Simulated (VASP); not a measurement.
# Germanium: GW quasiparticle gap, part 3 of 4

How does the gap of Germanium change from the starting functional to GW? The cell has space group Fd-3m. The start is a cell from a database of measured crystal structures.

VASP 6.6.1, plane waves and PAW; the level of theory is named at each step.

So far, quasiparticle gap on the mesh (eV): step 3 (G0W0, ENCUTGW 80, bands in the sums 80) 0.862; step 5 (G0W0, ENCUTGW 100, bands in the sums 104) 0.885; step 7 (G0W0, ENCUTGW 120, bands in the sums 136) 0.903.

### 9. G0W0, ENCUTGW 145, bands in the sums 184

This step: G0W0 on r2SCAN; plane waves and PAW (Ge_d_GW) (VASP 6.6.1).

ENCUTGW rises to 145 eV and the bands with it, to about the number of plane waves under that cutoff.

The input, INCAR:

```
SYSTEM = Ge
PREC = Accurate
ENCUT = 400
ISMEAR = 0
SIGMA = 0.01
LREAL = .FALSE.
METAGGA = R2SCAN
LASPH = .TRUE.
NBANDS = 184
ALGO = EVGW0
NELMGW = 1
ENCUTGW = 145
NOMEGA = 64
PRECFOCK = Fast
NBANDSGW = 24
LWAVE = .FALSE.
LCHARG = .FALSE.
```

The input, POSCAR:

```
Ge
1.0
    0.0000000000      2.8289100000      2.8289100000
    2.8289100000      0.0000000000      2.8289100000
    2.8289100000      2.8289100000      0.0000000000
Ge
2
Direct
    0.7500000000      0.7500000000      0.7500000000
    0.5000000000      0.5000000000      0.5000000000
```

The input, KPOINTS:

```
Automatic mesh
0
Gamma
4 4 4
0 0 0
```

The projector-augmented-wave data sets are Ge_d_GW (PBE family, release 64).

The run is started by

```console
> mpirun -np 8 vasp_std
```

Output:

```text
[banner, memory and clock lines left out]
running    8 mpi-ranks, on    1 nodes
[...]
[... a notice as in an earlier step ...]

 [... a notice as in an earlier step ...]

|                                                                             |
|           W    W    AA    RRRRR   N    N  II  N    N   GGGG   !!!           |
|           W    W   A  A   R    R  NN   N  II  NN   N  G    G  !!!           |
|           W    W  A    A  R    R  N N  N  II  N N  N  G       !!!           |
|           W WW W  AAAAAA  RRRRR   N  N N  II  N  N N  G  GGG   !            |
|           WW  WW  A    A  R   R   N   NN  II  N   NN  G    G                |
|           W    W  A    A  R    R  N    N  II  N    N   GGGG   !!!           |
|                                                                             |
|     The default for ENCUTGWSOFT is different in this version of VASP.       |
|     please manually set ENCUTGWSOFT =145 in the INCAR file.                 |
[...]
total number of BLAS operations        384.85 Gflops
NQ=   4    0.2500    0.2500    0.0000,
|.........|.........|.........|.........|.........|.........|.........|.........
[... 15 lines left out ...]
|.........|.........|.........|.........|.........|.........|.........|.........
 performed       4834000 updates of chi_q(r,r)
 total number of BLAS operations       1251.34 Gflops
 resolving degeneracies of screened two electron integrals

 calculate QP shifts <psi_nk| G(iteration)W_0 |psi_nk>: iteration 1
 entering main loop
[key lines of the parts left out:]
E-fermi :   2.9964
```

The job ended after 50 s (8 MPI ranks of Intel Xeon Platinum 8375C at 2.90GHz (Ice Lake), shared host; peak memory 1.5 GiB).

Parts of OUTCAR (step 9):

```text
 QP shifts <psi_nk| G(iteration)W_0 |psi_nk>: iteration 1
 for sc-GW calculations column KS-energies equals QP-energies in previous step
 and V_xc(KS)=  KS-energies - (<T + V_ion + V_H > + <T+V_H+V_ion>^1  + <V_x>^1)
 k-point   1 :       0.0000    0.0000    0.0000
  band No.  KS-energies  QP-energies   sigma(KS)   V_xc(KS)     V^pw_x(r,r')   Z            occupation Imag(sigma)
    ...
     11     -10.5346     -10.5363     -11.8656     -11.8631     -17.8911       0.6800       2.0000       0.9312
     12       2.7797       2.4684     -12.5672     -12.1702     -13.4010       0.7843       2.0000       0.0837
     13       2.7797       2.4684     -12.5672     -12.1702     -13.4010       0.7843       2.0000       0.0837
     14       2.7797       2.4684     -12.5672     -12.1702     -13.4010       0.7843       2.0000       0.0837
     15       3.2130       3.6277     -11.9597     -12.4944      -7.9690       0.7754       0.0000      -0.0302
     16       5.4852       5.5806     -10.4975     -10.6211      -6.3150       0.7718       0.0000      -0.0748
     17       5.4852       5.5806     -10.4975     -10.6211      -6.3150       0.7718       0.0000      -0.0748
     18       5.4852       5.5806     -10.4975     -10.6211      -6.3150       0.7718       0.0000      -0.0748
    ...

[... 1 part as in an earlier step ...]

[... 2 further parts left out ...]
[key lines of the parts left out:]
E-fermi :   2.9964
```

The gap is now 0.916 eV, +13 meV against the GW run before. The band edges change places after GW: the least gap now runs from band 12 at Γ to band 15 at (0.5, 0, 0), while the states that bound the starting gap (band 12 at Γ, band 15 at Γ) lie 1.159 eV apart. Spin-orbit coupling is left out. VASP warns that the automatic setting of its frequency mesh failed and advises more k points, so the value is in doubt.

### 10. Empty bands

This step: r2SCAN; plane waves and PAW (Ge_d_GW) (VASP 6.6.1).

The empty bands are made again, for the run that follows.

The input, INCAR:

```
SYSTEM = Ge
PREC = Accurate
ENCUT = 400
ISMEAR = 0
SIGMA = 0.01
LREAL = .FALSE.
METAGGA = R2SCAN
LASPH = .TRUE.
NBANDS = 232
ALGO = Exact
NELM = 1
LWAVE = .TRUE.
LCHARG = .FALSE.
LOPTICS = .TRUE.
NEDOS = 1000
CSHIFT = 0.1
```

POSCAR is that of step 9.

KPOINTS is that of step 9.

The run is started by

```console
> mpirun -np 8 vasp_std
```

Output:

```text
[banner, memory and clock lines left out]
running    8 mpi-ranks, on    1 nodes
[...]
[... a notice as in an earlier step ...]

 [... a notice as in an earlier step ...]

 LDA part: xc-table for (None), standard interpolation
 found WAVECAR, reading the header
  number of bands has changed, file:    20 present:   232
  trying to continue reading WAVECAR, but it might fail
 POSCAR, INCAR and KPOINTS ok, starting setup
[...]
reading WAVECAR
 random initialization beyond band           20
 the WAVECAR file was read successfully
 initial charge from wavefunction
 entering main loop
       N       E                     dE             d eps       ncg     rms          rms(c)
[... 1 cycle as in an earlier step ...]
   1 F= -.27504892E+02 E0= -.27504892E+02  d E =-.886765-130
 writing wavefunctions
 optical routines
 imaginary and real dielectric function
 direction            1
 direction            2
 direction            3
```

The job ended after 15 s (8 MPI ranks; peak memory 1.1 GiB).

Parts of OUTCAR (step 10):

```text
  Total        0.0899969      0.0899969      0.0899969      0.0000000      0.0000000      0.0000000
  in kB        3.1845703      3.1845703      3.1845703      0.0000000      0.0000000      0.0000000
  external PRESSURE =       3.1845703 kB  Pullay stress =       0.0000000 kB

[... 4 parts as in an earlier step ...]

[... 2 further parts left out ...]
[key lines of the parts left out:]
E-fermi :   2.9503
```

WAVECAR now holds 232 bands for 28 electrons.

### 11. G0W0, ENCUTGW 170, bands in the sums 232

This step: G0W0 on r2SCAN; plane waves and PAW (Ge_d_GW) (VASP 6.6.1).

ENCUTGW rises to 170 eV and the bands with it, to about the number of plane waves under that cutoff.

The input, INCAR:

```
SYSTEM = Ge
PREC = Accurate
ENCUT = 400
ISMEAR = 0
SIGMA = 0.01
LREAL = .FALSE.
METAGGA = R2SCAN
LASPH = .TRUE.
NBANDS = 232
ALGO = EVGW0
NELMGW = 1
ENCUTGW = 170
NOMEGA = 64
PRECFOCK = Fast
NBANDSGW = 24
LWAVE = .FALSE.
LCHARG = .FALSE.
```

POSCAR is that of step 10.

KPOINTS is that of step 10.

The run is started by

```console
> mpirun -np 8 vasp_std
```

Output:

```text
[banner, memory and clock lines left out]
running    8 mpi-ranks, on    1 nodes
[...]
[... a notice as in an earlier step ...]

 [... a notice as in an earlier step ...]

|                                                                             |
|           W    W    AA    RRRRR   N    N  II  N    N   GGGG   !!!           |
|           W    W   A  A   R    R  NN   N  II  NN   N  G    G  !!!           |
|           W    W  A    A  R    R  N N  N  II  N N  N  G       !!!           |
|           W WW W  AAAAAA  RRRRR   N  N N  II  N  N N  G  GGG   !            |
|           WW  WW  A    A  R   R   N   NN  II  N   NN  G    G                |
|           W    W  A    A  R    R  N    N  II  N    N   GGGG   !!!           |
|                                                                             |
|     The default for ENCUTGWSOFT is different in this version of VASP.       |
|     please manually set ENCUTGWSOFT =170 in the INCAR file.                 |
[...]
total number of BLAS operations        864.49 Gflops
NQ=   4    0.2500    0.2500    0.0000,
|.........|.........|.........|.........|.........|.........|.........|.........
[... 15 lines left out ...]
|.........|.........|.........|.........|.........|.........|.........|.........
 performed       6150000 updates of chi_q(r,r)
 total number of BLAS operations       2521.94 Gflops
 resolving degeneracies of screened two electron integrals

 calculate QP shifts <psi_nk| G(iteration)W_0 |psi_nk>: iteration 1
 entering main loop
[key lines of the parts left out:]
E-fermi :   2.9964
```

It took 81 s on 8 MPI ranks; peak memory 1.9 GiB.

OUTCAR, selected parts (step 11):

```text
 QP shifts <psi_nk| G(iteration)W_0 |psi_nk>: iteration 1
 for sc-GW calculations column KS-energies equals QP-energies in previous step
 and V_xc(KS)=  KS-energies - (<T + V_ion + V_H > + <T+V_H+V_ion>^1  + <V_x>^1)
 k-point   1 :       0.0000    0.0000    0.0000
  band No.  KS-energies  QP-energies   sigma(KS)   V_xc(KS)     V^pw_x(r,r')   Z            occupation Imag(sigma)
    ...
     11     -10.5346     -10.5641     -11.9065     -11.8631     -17.8911       0.6790       2.0000       0.8798
     12       2.7797       2.4279     -12.6166     -12.1702     -13.4010       0.7882       2.0000       0.0411
     13       2.7797       2.4279     -12.6166     -12.1702     -13.4010       0.7882       2.0000       0.0411
     14       2.7797       2.4279     -12.6166     -12.1702     -13.4010       0.7882       2.0000       0.0411
     15       3.2130       3.5800     -12.0218     -12.4944      -7.9690       0.7765       0.0000      -0.0739
     16       5.4852       5.5539     -10.5320     -10.6211      -6.3150       0.7714       0.0000      -0.1050
     17       5.4852       5.5539     -10.5320     -10.6211      -6.3150       0.7714       0.0000      -0.1050
     18       5.4852       5.5539     -10.5320     -10.6211      -6.3150       0.7714       0.0000      -0.1050
    ...

[... 1 part as in an earlier step ...]

[... 2 further parts left out ...]
[key lines of the parts left out:]
E-fermi :   2.9964
```

The gap is now 0.924 eV, +8 meV against the GW run before. The band edges change places after GW: the least gap now runs from band 12 at Γ to band 15 at (0.5, 0, 0), while the states that bound the starting gap (band 12 at Γ, band 15 at Γ) lie 1.152 eV apart. Spin-orbit coupling is left out. VASP warns that the automatic setting of its frequency mesh failed and advises more k points, so the value is in doubt.

### 12. Empty bands

This step: r2SCAN; plane waves and PAW (Ge_d_GW) (VASP 6.6.1).

The empty bands are made again, for the run that follows.

The input, INCAR:

```
SYSTEM = Ge
PREC = Accurate
ENCUT = 400
ISMEAR = 0
SIGMA = 0.01
LREAL = .FALSE.
METAGGA = R2SCAN
LASPH = .TRUE.
NBANDS = 296
ALGO = Exact
NELM = 1
LWAVE = .TRUE.
LCHARG = .FALSE.
LOPTICS = .TRUE.
NEDOS = 1000
CSHIFT = 0.1
```

POSCAR is that of step 11.

KPOINTS is that of step 11.

The run is started by

```console
> mpirun -np 8 vasp_std
```

Output:

```text
[banner, memory and clock lines left out]
running    8 mpi-ranks, on    1 nodes
[...]
[... a notice as in an earlier step ...]

 [... a notice as in an earlier step ...]

 LDA part: xc-table for (None), standard interpolation
 found WAVECAR, reading the header
  number of bands has changed, file:    20 present:   296
  trying to continue reading WAVECAR, but it might fail
 POSCAR, INCAR and KPOINTS ok, starting setup
[...]
reading WAVECAR
 random initialization beyond band           20
 the WAVECAR file was read successfully
 initial charge from wavefunction
 entering main loop
       N       E                     dE             d eps       ncg     rms          rms(c)
[... 1 cycle as in an earlier step ...]
   1 F= -.27504892E+02 E0= -.27504892E+02  d E =0.000000E+00
 writing wavefunctions
 optical routines
 imaginary and real dielectric function
 direction            1
 direction            2
 direction            3
```

The job ended after 14 s (8 MPI ranks; peak memory 1.1 GiB).

OUTCAR, selected parts (step 12):

```text
  Total        0.0899969      0.0899969      0.0899969      0.0000000     -0.0000000      0.0000000
  in kB        3.1845703      3.1845703      3.1845703      0.0000000     -0.0000000      0.0000000
  external PRESSURE =       3.1845703 kB  Pullay stress =       0.0000000 kB

[... 4 parts as in an earlier step ...]

[... 2 further parts left out ...]
[key lines of the parts left out:]
E-fermi :   3.0042
```

WAVECAR now holds 296 bands for 28 electrons.

### 13. G0W0, ENCUTGW 200, bands in the sums 296

This step: G0W0 on r2SCAN; plane waves and PAW (Ge_d_GW) (VASP 6.6.1).

ENCUTGW rises to 200 eV and the bands with it, to about the number of plane waves under that cutoff.

The input, INCAR:

```
SYSTEM = Ge
PREC = Accurate
ENCUT = 400
ISMEAR = 0
SIGMA = 0.01
LREAL = .FALSE.
METAGGA = R2SCAN
LASPH = .TRUE.
NBANDS = 296
ALGO = EVGW0
NELMGW = 1
ENCUTGW = 200
NOMEGA = 64
PRECFOCK = Fast
NBANDSGW = 24
LWAVE = .FALSE.
LCHARG = .FALSE.
```

POSCAR is that of step 12.

KPOINTS is that of step 12.

The run is started by

```console
> mpirun -np 8 vasp_std
```

Output:

```text
[banner, memory and clock lines left out]
running    8 mpi-ranks, on    1 nodes
[...]
[... a notice as in an earlier step ...]

 [... a notice as in an earlier step ...]

|                                                                             |
|           W    W    AA    RRRRR   N    N  II  N    N   GGGG   !!!           |
|           W    W   A  A   R    R  NN   N  II  NN   N  G    G  !!!           |
|           W    W  A    A  R    R  N N  N  II  N N  N  G       !!!           |
|           W WW W  AAAAAA  RRRRR   N  N N  II  N  N N  G  GGG   !            |
|           WW  WW  A    A  R   R   N   NN  II  N   NN  G    G                |
|           W    W  A    A  R    R  N    N  II  N    N   GGGG   !!!           |
|                                                                             |
|     The default for ENCUTGWSOFT is different in this version of VASP.       |
|     please manually set ENCUTGWSOFT =200 in the INCAR file.                 |
[...]
total number of BLAS operations       1643.89 Gflops
NQ=   4    0.2500    0.2500    0.0000,
|.........|.........|.........|.........|.........|.........|.........|.........
[... 6 lines left out ...]
NQ=   6   -0.2500    0.2500    0.0000,
|.........|.........|.........|.........|.........|.........|.........|.........
 performed       6098000 updates of chi_q(r,r)
 total number of BLAS operations       4131.55 Gflops
NQ=   7    0.5000    0.5000    0.0000,
|.........|.........|.........|.........|.........|.........|.........|.........
 performed       6915000 updates of chi_q(r,r)
 total number of BLAS operations       4728.33 Gflops
NQ=   8   -0.2500    0.5000    0.2500,
|.........|.........|.........|.........|.........|.........|.........|.........
 performed       7903000 updates of chi_q(r,r)
 total number of BLAS operations       5348.27 Gflops
 resolving degeneracies of screened two electron integrals

 calculate QP shifts <psi_nk| G(iteration)W_0 |psi_nk>: iteration 1
 entering main loop
[key lines of the parts left out:]
E-fermi :   2.9964
```

Elapsed: 94 s, on 8 MPI ranks; peak memory 2.2 GiB.

OUTCAR, selected parts (step 13):

```text
 QP shifts <psi_nk| G(iteration)W_0 |psi_nk>: iteration 1
 for sc-GW calculations column KS-energies equals QP-energies in previous step
 and V_xc(KS)=  KS-energies - (<T + V_ion + V_H > + <T+V_H+V_ion>^1  + <V_x>^1)
 k-point   1 :       0.0000    0.0000    0.0000
  band No.  KS-energies  QP-energies   sigma(KS)   V_xc(KS)     V^pw_x(r,r')   Z            occupation Imag(sigma)
    ...
     11     -10.5346     -10.5912     -11.9468     -11.8631     -17.8911       0.6758       2.0000       0.8532
     12       2.7797       2.3938     -12.6613     -12.1702     -13.4010       0.7859       2.0000       0.0148
     13       2.7797       2.3938     -12.6613     -12.1702     -13.4010       0.7859       2.0000       0.0148
     14       2.7797       2.3938     -12.6613     -12.1702     -13.4010       0.7859       2.0000       0.0148
     15       3.2130       3.5331     -12.0822     -12.4944      -7.9690       0.7767       0.0000      -0.1139
     16       5.4852       5.5273     -10.5663     -10.6211      -6.3150       0.7691       0.0000      -0.1242
     17       5.4852       5.5273     -10.5663     -10.6211      -6.3150       0.7691       0.0000      -0.1242
     18       5.4852       5.5273     -10.5663     -10.6211      -6.3150       0.7691       0.0000      -0.1242
    ...

[... 1 part as in an earlier step ...]

[... 2 further parts left out ...]
[key lines of the parts left out:]
E-fermi :   2.9964
```

The gap is now 0.927 eV, +2 meV against the GW run before. The band edges change places after GW: the least gap now runs from band 12 at Γ to band 15 at (0.5, 0, 0), while the states that bound the starting gap (band 12 at Γ, band 15 at Γ) lie 1.139 eV apart. Spin-orbit coupling is left out. VASP warns that the automatic setting of its frequency mesh failed and advises more k points, so the value is in doubt.

### 14. Empty bands

This step: r2SCAN; plane waves and PAW (Ge_d_GW) (VASP 6.6.1).

The empty bands are made again, for the run that follows.

The input, INCAR:

```
SYSTEM = Ge
PREC = Accurate
ENCUT = 400
ISMEAR = 0
SIGMA = 0.01
LREAL = .FALSE.
METAGGA = R2SCAN
LASPH = .TRUE.
NBANDS = 360
ALGO = Exact
NELM = 1
LWAVE = .TRUE.
LCHARG = .FALSE.
LOPTICS = .TRUE.
NEDOS = 1000
CSHIFT = 0.1
```

POSCAR is that of step 13.

KPOINTS is that of step 13.

The run is started by

```console
> mpirun -np 8 vasp_std
```

Output:

```text
[banner, memory and clock lines left out]
running    8 mpi-ranks, on    1 nodes
[...]
[... a notice as in an earlier step ...]

 [... a notice as in an earlier step ...]

 LDA part: xc-table for (None), standard interpolation
 found WAVECAR, reading the header
  number of bands has changed, file:    20 present:   360
  trying to continue reading WAVECAR, but it might fail
 POSCAR, INCAR and KPOINTS ok, starting setup
[...]
reading WAVECAR
 random initialization beyond band           20
 the WAVECAR file was read successfully
 initial charge from wavefunction
 entering main loop
       N       E                     dE             d eps       ncg     rms          rms(c)
[... 1 cycle as in an earlier step ...]
   1 F= -.27504892E+02 E0= -.27504892E+02  d E =-.118555E-75
 writing wavefunctions
 optical routines
 imaginary and real dielectric function
 direction            1
 direction            2
 direction            3
```

Wall time 12 s (8 MPI ranks); peak memory 1.1 GiB.

OUTCAR, selected parts (step 14):

```text
  Total        0.0899969      0.0899969      0.0899969      0.0000000      0.0000000     -0.0000000
  in kB        3.1845703      3.1845703      3.1845703      0.0000000      0.0000000     -0.0000000
  external PRESSURE =       3.1845703 kB  Pullay stress =       0.0000000 kB

[... 4 parts as in an earlier step ...]

[... 2 further parts left out ...]
[key lines of the parts left out:]
E-fermi :   2.9088
```

WAVECAR now holds 360 bands for 28 electrons.

### A fault in the set-up: too few frequencies

The log of the run of step 13 flags a fault:

```text
|     Automatic setting of frequency mesh for GW failed. Frequency mesh       |
|     properly not suitable for determining QP energies. Consider             |
|     increasing number of kpoints.                                           |
```

With NOMEGA = 64 and the range left to VASP, the grid reaches 246 eV, and near 10 eV its points lie 0.37 eV apart. Its first step, 0.29 eV, is too large beside a starting gap of 0.43 eV. The warning suggests more k points, but the grid itself can be refined on the same mesh. A coarse grid also brings a wide broadening, because the default CSHIFT goes as OMEGAMAX/NOMEGA, and that shifts the quasiparticle levels.

The cure is more frequencies, with the end of the grid's dense part (OMEGAMAX) set by hand. CSHIFT is fixed as well, or the broadening would change with every grid. After a fresh ground state and empty bands, the GW step runs with these changes:

```diff
-NOMEGA = 64
+NOMEGA = 384
+MAXMEM = 1400
+OMEGAMAX = 30
+CSHIFT = 0.2
```

MAXMEM only caps each rank's memory. One finer run alone wouldn't show convergence, so it is part of a series:

| run | NOMEGA | OMEGAMAX (eV) | CSHIFT (eV) | spacing near 10 eV (eV) | grid warning | gap (eV) | wall time |
| --- | --- | --- | --- | --- | --- | --- | --- |
| first run | 64 | default | default | 0.37 | yes | 0.927 | 94 s |
| the same again | 64 | default | default | 0.37 | yes | 0.927 | 2.2 min |
| test | 192 | 30 | 0.4 | 0.16 | no | 0.914 | 2.9 min |
| test | 192 | 30 | 0.2 | 0.16 | no | 0.897 | 2.3 min |
| rerun | 384 | 30 | 0.2 | 0.15 | no | 0.895 | 2.7 min |

Doubling the grid from 192 to 384 points moves the gap by 3 meV, and the warning is gone. By the logs the larger grid is hardly any finer near 10 eV, so it doesn't test the spacing there. Halving the broadening from 0.4 to 0.2 eV moves it by 17 meV. Apart from that spacing, that leaves about 0.02 eV of doubt from the frequency integration. Differences are taken before rounding. The first run was on 8 MPI ranks of Intel Xeon Platinum 8375C at 2.90GHz (Ice Lake), shared host. The new runs used another build of VASP 6.6.1, on 8 MPI ranks of AMD EPYC (Zen 3) in a virtual machine, shared host.

Each of these GW runs was repeated in this way:

| run | first gap (eV) | rerun (eV) | change (eV) | NOMEGA | last doubling (eV) | wall time, on various hosts |
| --- | --- | --- | --- | --- | --- | --- |
| G0W0 on r2SCAN, 80 bands, ENCUTGW 80 eV | 0.862 | 0.837 | -0.026 | 64 → 384 | -0.002 | 27 s (8 ranks) → 4 min (8 ranks) |
| G0W0 on r2SCAN, 104 bands, ENCUTGW 100 eV | 0.885 | 0.859 | -0.026 | 64 → 384 | -0.002 | 37 s (8 ranks) → 33 s (8 ranks) |
| G0W0 on r2SCAN, 136 bands, ENCUTGW 120 eV | 0.903 | 0.875 | -0.028 | 64 → 384 | -0.002 | 45 s (8 ranks) → 40 s (8 ranks) |
| G0W0 on r2SCAN, 184 bands, ENCUTGW 145 eV (step 9) | 0.916 | 0.887 | -0.029 | 64 → 384 | -0.002 | 50 s (8 ranks) → 67 s (8 ranks) |
| G0W0 on r2SCAN, 232 bands, ENCUTGW 170 eV (step 11) | 0.924 | 0.893 | -0.031 | 64 → 384 | -0.003 | 81 s (8 ranks) → 1.8 min (8 ranks) |
| G0W0 on r2SCAN, 296 bands, ENCUTGW 200 eV (step 13) | 0.927 | 0.895 | -0.032 | 64 → 384 | -0.003 | 94 s (8 ranks) → 2.7 min (8 ranks) |

The coarse grids put every gap about 0.03 eV too high. The reruns' values replace them. Differences between these gaps change by up to 0.006 eV. Any other number above that rests on the quasiparticle levels is still that of the coarse grid. Convergence in the bands, the response cutoff and the k mesh is a separate matter, which this test doesn't settle.

[end of part 3 of 4]

[Lines on the potential files, build, host, timing and source positions are cut from VASP's logs without a mark.]

[Logs are printed without paths, hosts, clocks, repeated set-up lines and the standing remarks that a program may print on its own settings, such as how far it seeks lower states.]

[Hosts, paths, dates, database ids (printed as entryN), source tags and the programs' standing remarks are cut or masked in the printed files.]

[Pressures printed for these runs are not shown converged in the cutoff: they can be off by several GPa and have the wrong sign.]
